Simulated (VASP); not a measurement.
# Si (P6_3/mmc) in VASP: relaxation of cell and atoms with PBEsol

Aim: the relaxation of cell and atoms of Si with PBEsol.

Everything below comes from runs of VASP 6.6.1. Logs are shortened: lines on timing, memory, paths and dates and some standing lists are left out, and cuts for length are marked.

**1. The cell of the first run**

The structure is hexagonal, space group P6_3/mmc (No. 194). The conventional cell has a = 2.769 Å, b = 2.769 Å, c = 9.044 Å, α = 90.00°, β = 90.00°, γ = 120.00°. Within 3.6 Å of Si (site symmetry -3m) lie 12 Si at 2.77 Å. Within 3.6 Å of Si (site symmetry -6m2) lie 12 Si at 2.77 Å.

This isn't the form of Si at room conditions, which is diamond.

**2. Relaxation of cell and atoms, PBEsol**

The input, INCAR:

```
SYSTEM = Si
ALGO = Normal
EDIFF = 1E-6
EDIFFG = -0.01
ENCUT = 600
GGA = PS
IBRION = 2
ISIF = 3
ISMEAR = -1
LASPH = .True.
LCHARG = .False.
LREAL = .False.
LWAVE = .False.
NELM = 100
NSW = 80
PREC = Accurate
SIGMA = 0.1
```

The input, KPOINTS:

```
k-points
0
Gamma
  13 13 4
  0 0 0
```

The input, POSCAR:

```
Si
1.0
    2.7691764586      0.0000000000      0.0000000000
   -1.3845882293      2.3981771607      0.0000000000
    0.0000000000      0.0000000000      9.0441303138
Si
4
Direct
    0.0000000000      0.0000000000      0.0000000000
    0.0000000000      0.0000000000      0.5000000000
    0.3333333333      0.6666666667      0.2500000000
    0.6666666667      0.3333333333      0.7500000000
```

Potentials or basis: VASP PAW PBE potentials, release 64 (Si).

The run is started by

```bash
$ cat potpaw_PBE.64/Si/POTCAR > POTCAR
$ mpirun -np 1 vasp_std > vasp.out
```

OUTCAR:

```text
SYSTEM = Si
   EDIFF = 1E-6
   EDIFFG = -0.01
   ENCUT = 600
   GGA = PS
   IBRION = 2
   ISIF = 3
   ISMEAR = -1
   LASPH = .True.
   LREAL = .False.
   NELM = 100
   NSW = 80
   PREC = Accurate

 ion  position               nearest neighbor table
   1  0.000  0.000  0.000-   3 2.77   4 2.77   3 2.77   4 2.77   4 2.77   3 2.77
   2  0.000  0.000  0.500-   3 2.77   4 2.77   3 2.77   4 2.77   4 2.77   3 2.77
   3  0.333  0.667  0.250-   1 2.77   2 2.77   1 2.77   2 2.77   1 2.77   2 2.77
   4  0.667  0.333  0.750-   1 2.77   2 2.77   1 2.77   2 2.77   1 2.77   2 2.77

  LATTYP: Found a hexagonal cell.
 ALAT       =     2.7691764586
 C/A-ratio  =     3.2660000000

  Lattice vectors:

 A1 = (   2.7691764586,   0.0000000000,   0.0000000000)
 A2 = (  -1.3845882293,   2.3981771607,   0.0000000000)
 A3 = (   0.0000000000,   0.0000000000,   9.0441303138)

Analysis of symmetry for initial positions (statically):
=====================================================================
 Subroutine PRICEL returns:
 Original cell was already a primitive cell.

 Routine SETGRP: Setting up the symmetry group for a
 hexagonal supercell.

 Subroutine GETGRP returns: Found 24 space group operations
 (whereof 12 operations were pure point group operations)
 out of a pool of 24 trial point group operations.

The static configuration has the point symmetry D_3d.
 The point group associated with its full space group is D_6h.

Analysis of symmetry for dynamics (positions and initial velocities):
=====================================================================
 Subroutine PRICEL returns:
 Original cell was already a primitive cell.

 Routine SETGRP: Setting up the symmetry group for a
 hexagonal supercell.

 Subroutine GETGRP returns: Found 24 space group operations
 (whereof 12 operations were pure point group operations)
 out of a pool of 24 trial point group operations.

The dynamic configuration has the point symmetry D_3d.
 The point group associated with its full space group is D_6h.

 Subroutine INISYM returns: Found 24 space group operations
 (whereof 12 operations are pure point group operations),
 and found     1 'primitive' translations

----------------------------------------------------------------------------------------

                                     Primitive cell

  volume of cell :      60.0618

  direct lattice vectors                    reciprocal lattice vectors
     2.769176459  0.000000000  0.000000000     0.361118193  0.208491686  0.000000000
    -1.384588229  2.398177161  0.000000000     0.000000000  0.416983372  0.000000000
     0.000000000  0.000000000  9.044130314     0.000000000  0.000000000  0.110568951

  length of vectors
     2.769176459  2.769176459  9.044130314     0.416983372  0.416983372  0.110568951

  position of ions in fractional coordinates (direct lattice)
     0.000000000  0.000000000  0.000000000
     0.000000000  0.000000000  0.500000000
     0.333333333  0.666666667  0.250000000
     0.666666667  0.333333333  0.750000000

  ion indices of the primitive-cell ions
   primitive index   ion index
                 1           1
                 2           2
                 3           3
                 4           4

----------------------------------------------------------------------------------------

 KPOINTS: k-points

Automatic generation of k-mesh.
 Grid dimensions read from file:
 generate k-points for:   13   13    4

 Generating k-lattice:

  Cartesian coordinates                     Fractional coordinates (reciprocal lattice)
     0.027778323  0.016037822  0.000000000     0.076923077  0.000000000  0.000000000
     0.000000000  0.032075644  0.000000000     0.000000000  0.076923077  0.000000000
     0.000000000  0.000000000  0.027642238     0.000000000  0.000000000  0.250000000

  Length of vectors
     0.032075644  0.032075644  0.027642238

  Shift w.r.t. Gamma in fractional coordinates (k-lattice)
     0.000000000  0.000000000  0.000000000

 Subroutine IBZKPT returns following result:
 ===========================================

 Found     63 irreducible k-points:

 Following reciprocal coordinates:
            Coordinates               Weight
  0.000000  0.000000  0.000000      1.000000
  0.076923 -0.000000  0.000000      6.000000
  0.153846 -0.000000  0.000000      6.000000
  0.230769  0.000000  0.000000      6.000000
  0.307692 -0.000000  0.000000      6.000000
  0.384615 -0.000000  0.000000      6.000000
[... 16 lines left out ...]
  0.076923 -0.000000  0.250000     12.000000
  0.153846 -0.000000  0.250000     12.000000
 [... further k-points ...]
   k-points           NKPTS =     63   k-points in BZ     NKDIM =     63   number of bands    NBANDS=     12
   number of dos      NEDOS =    301   number of ions     NIONS =      4
   total plane-waves  NPLWV =  41472
   dimension x,y,z NGX =    24 NGY =   24 NGZ =   72
   dimension x,y,z NGXF=    48 NGYF=   48 NGZF=  144
   ions per type =               4
   NGX,Y,Z   is equivalent  to a cutoff of  14.41, 14.41, 13.23 a.u.
   NGXF,Y,Z  is equivalent  to a cutoff of  28.82, 28.82, 26.47 a.u.
 SYSTEM =  Si
   PREC   = accura    normal or accurate (medium, high low for compatibility)
   ISTART =      0    job   : 0-new  1-cont  2-samecut
   ICHARG =      2    charge: 1-file 2-atom 10-const
   ISPIN  =      1    spin polarized calculation?
   LNONCOLLINEAR =      F non collinear calculations
   LSORBIT =      F    spin-orbit coupling
   LASPH  =      T    aspherical Exc in radial PAW
   ENCUT  =  600.0 eV  44.10 Ry    6.64 a.u.   5.53  5.53 18.06*2*pi/ulx,y,z
   NELM   =    100;   NELMIN=  2; NELMDL= -5     # of ELM steps
   EDIFF  = 0.1E-05   stopping-criterion for ELM
   LREAL  =      F    real-space projection
   EDIFFG = -.1E-01   stopping-criterion for IOM
   NSW    =     80    number of steps for IOM
   IBRION =      2    ionic relax: 0-MD 1-quasi-New 2-CG
   NFREE  =      1    steps in history (QN), initial steepest desc. (CG)
   ISIF   =      3    stress and relaxation
   ISYM   =      2    0-nonsym 1-usesym 2-fastsym
   POTIM  = 0.5000    time-step for ionic-motion
   TEBEG  =    0.0;   TEEND  =   0.0 temperature during run
   PSTRESS=    0.0 pullay stress
   NELECT =      16.0000    total number of electrons
   NUPDOWN=      -1.0000    fix difference up-down
   EMIN   =  10.00;   EMAX   =-10.00  energy-range for DOS
   EFERMI =   0.00;   METHOD = LEGACY
   ISMEAR =    -1;   SIGMA  =   0.10  broadening in eV -4-tet -1-fermi 0-gaus
   EFERMI_NEDOS =   21; number of points for ismear=-14 and -15
   IALGO  =     38    algorithm
   IMIX   =      4    mixing-type and parameters
     AMIX     =   0.40;   BMIX     =  1.00
     AMIX_MAG =   1.60;   BMIX_MAG =  1.00
  volume/ion in A,a.u.               =      15.02       101.33
  Fermi-wavevector in a.u.,A,eV,Ry     =   1.053372  1.990585 15.096934  1.109593
  Thomas-Fermi vector in A             =   2.188491
   LORBIT       =      0    0 simple, 1 ext, 2 COOP (PROOUT), +10 PAW based schemes
   GGA     = PS    functional components
   LHFCALC =     F    Hartree Fock is set to
   AEXX    =    0.0000 exact exchange contribution
   IVDW    =     0    specifies the selected vdW correction
   LEPSILON=     F    determine dielectric tensor
   LRPA    =     F    only Hartree local field effects (RPA)
 conjugate gradient relaxation of ions
 non-spin polarized calculation
  energy-cutoff  :      600.00
  volume of cell :       60.06
 maximum number of plane-waves:      2046
 NGX is ok and might be reduce to    24
   NGX = 11   NGY = 11   NGZ = 37

--------------------------------------- Ionic step        1  -------------------------------------------

 number of electron      16.0000001 magnetization

 Free energy of the ion-electron system (eV)
  ---------------------------------------------------
  ext. energy  EPLUGINS =         0.00000000
  ---------------------------------------------------
  free energy    TOTEN  =       -21.37003095 eV

  energy without entropy =      -21.31564928  energy(sigma->0) =      -21.34284011

 E-fermi :   9.5834     XC(G=0): -11.0984

 val. band max:        9.5561405313   @ k =   0.3846   0.1538   0.0000
 cond. band min:       9.5932532665   @ k =   0.3077   0.3077   0.0000
 fundamental gap:      0.0371127352
 Fermi energy:         9.5833879439

 k-point     1 :       0.0000    0.0000    0.0000
  band No.  band energies     occupation
      1      -4.4769      2.00000
      2      -2.7103      2.00000
      3      -2.7098      2.00000
      4       2.1352      2.00000
      5       2.9127      2.00000
      6      10.9066      0.00000
      7      10.9072      0.00000
      8      17.5953      0.00000
      9      17.5953      0.00000
     10      18.1823      0.00000
     11      18.1823      0.00000
     12      18.8021      0.00000
[... 532 lines left out ...]
  energy  without entropy=      -21.3918479215  energy(sigma->0) =      -21.41651737

--------------------------------------- Ionic step        6  -------------------------------------------

 number of electron      16.0000000 magnetization

 Free energy of the ion-electron system (eV)
  ---------------------------------------------------
  ext. energy  EPLUGINS =         0.00000000
  ---------------------------------------------------
  free energy    TOTEN  =       -21.44159385 eV

  energy without entropy =      -21.39304407  energy(sigma->0) =      -21.41731896

 E-fermi :  10.4472     XC(G=0): -11.3599

 val. band max:       10.3937432347   @ k =   0.2308   0.2308   0.2500
 cond. band min:      10.4548112283   @ k =   0.3846   0.1538   0.0000
 fundamental gap:      0.0610679936
 Fermi energy:        10.4472147801

 k-point     1 :       0.0000    0.0000    0.0000
  band No.  band energies     occupation
      1      -4.2195      2.00000
      2      -2.4119      2.00000
      3      -2.4059      2.00000
      4       2.6018      2.00000
      5       3.2889      2.00000
      6      11.5272      0.00004
      7      11.5277      0.00004
      8      19.2310      0.00000
      9      19.2310      0.00000
     10      19.7706      0.00000
     11      19.7706      0.00000
     12      20.5254      0.00000
[... 376 lines left out ...]
  FREE ENERGIE OF THE ION-ELECTRON SYSTEM (eV)
  ---------------------------------------------------
  free  energy   TOTEN  =       -21.4415938473 eV

  energy  without entropy=      -21.3930440722  energy(sigma->0) =      -21.41731896

 reached required accuracy - stopping structural energy minimisation
```

Run time: 2.7 min. Hardware: 1 thread of Intel Xeon Platinum 8259CL at 2.50GHz (Skylake/Cascade Lake), shared host; peak memory 0.2 GiB.

What came out:

```
Free energy                           : -21.4416 eV
Relaxed volume                        : 14.07 Å³/atom
Relaxed cell                          : a = 2.696 Å, b = 2.696 Å, c = 8.936 Å, α = 90.00°, β = 90.00°, γ = 120.00°
Space group after relaxing (to 0.1 Å) : P6_3/mmc (No. 194)
Energy gained by relaxing             : 17.9 meV/atom
Ionic steps                           : 6
Pressure after relaxing               : -0.1 GPa
```

The path:
| step | energy change (eV) | largest force (eV/Å) | pressure (GPa) | volume (Å³) |
| --- | --- | --- | --- | --- |
| 1 | 0.0000 | 0.0000 | -5.40 | 60.06 |
| 2 | -0.0692 | 0.0000 | 0.77 | 55.77 |
| 3 | -0.0701 | 0.0000 | 0.07 | 56.18 |
| 4 | -0.0701 | 0.0000 | -0.05 | 56.25 |
| 5 | -0.0712 | 0.0000 | -0.06 | 56.26 |
| 6 | -0.0716 | 0.0000 | -0.06 | 56.26 |

Final structure:
```
Si
1.0
     2.69628    0.00000    0.00000
    -1.34814    2.33505    0.00000
     0.00000    0.00000    8.93634
Si
4
Direct
  0.00000 0.00000 0.00000
  0.00000 0.00000 0.50000
  0.33333 0.66667 0.25000
  0.66667 0.33333 0.75000
```

Caveat: the highest band isn't always empty, so the run may have too few bands; the PAW data sets were made with another functional, which shifts forces and pressure a little.

A second look at the settings:

The output of the VASP run above holds a warning:

```
Your highest band is occupied at some k-points! Unless you are
performing a calculation for an insulator or semiconductor, without
unoccupied bands, you have included TOO FEW BANDS!! Please increase
the parameter NBANDS in file INCAR to ensure that the highest band
is unoccupied at all k-points. It is always recommended to include
a few unoccupied bands to accelerate the convergence of
molecular-dynamics runs (even for insulators or semiconductors),
since the presence of unoccupied bands improves wavefunction
prediction and helps to suppress 'band-crossings'.
```

With 12 bands the highest one wasn't always empty. A run without an empty band can't tell whether further states should be occupied, and if they should, its results are off.

The run was repeated with this line in the INCAR, and nothing else changed:

```
NBANDS = 18
```

The warning no longer appears.

|  | first run | second run |
| --- | --- | --- |
| energy per atom, σ → 0 (eV) | -5.3543 | -5.3543 |
| relaxed volume per atom (Å³) | 14.07 | 14.07 |
| relaxed length of the first cell vector (Å) | 2.696 | 2.696 |
| relaxed length of the third cell vector (Å) | 8.936 | 8.936 |

Here the values hardly move, which could only be known by checking.

Both runs used VASP 6.6.1, the later one in a build with local bug fixes. The second took 83 s on one core of an Intel Xeon 6975P-C, on a shared host.
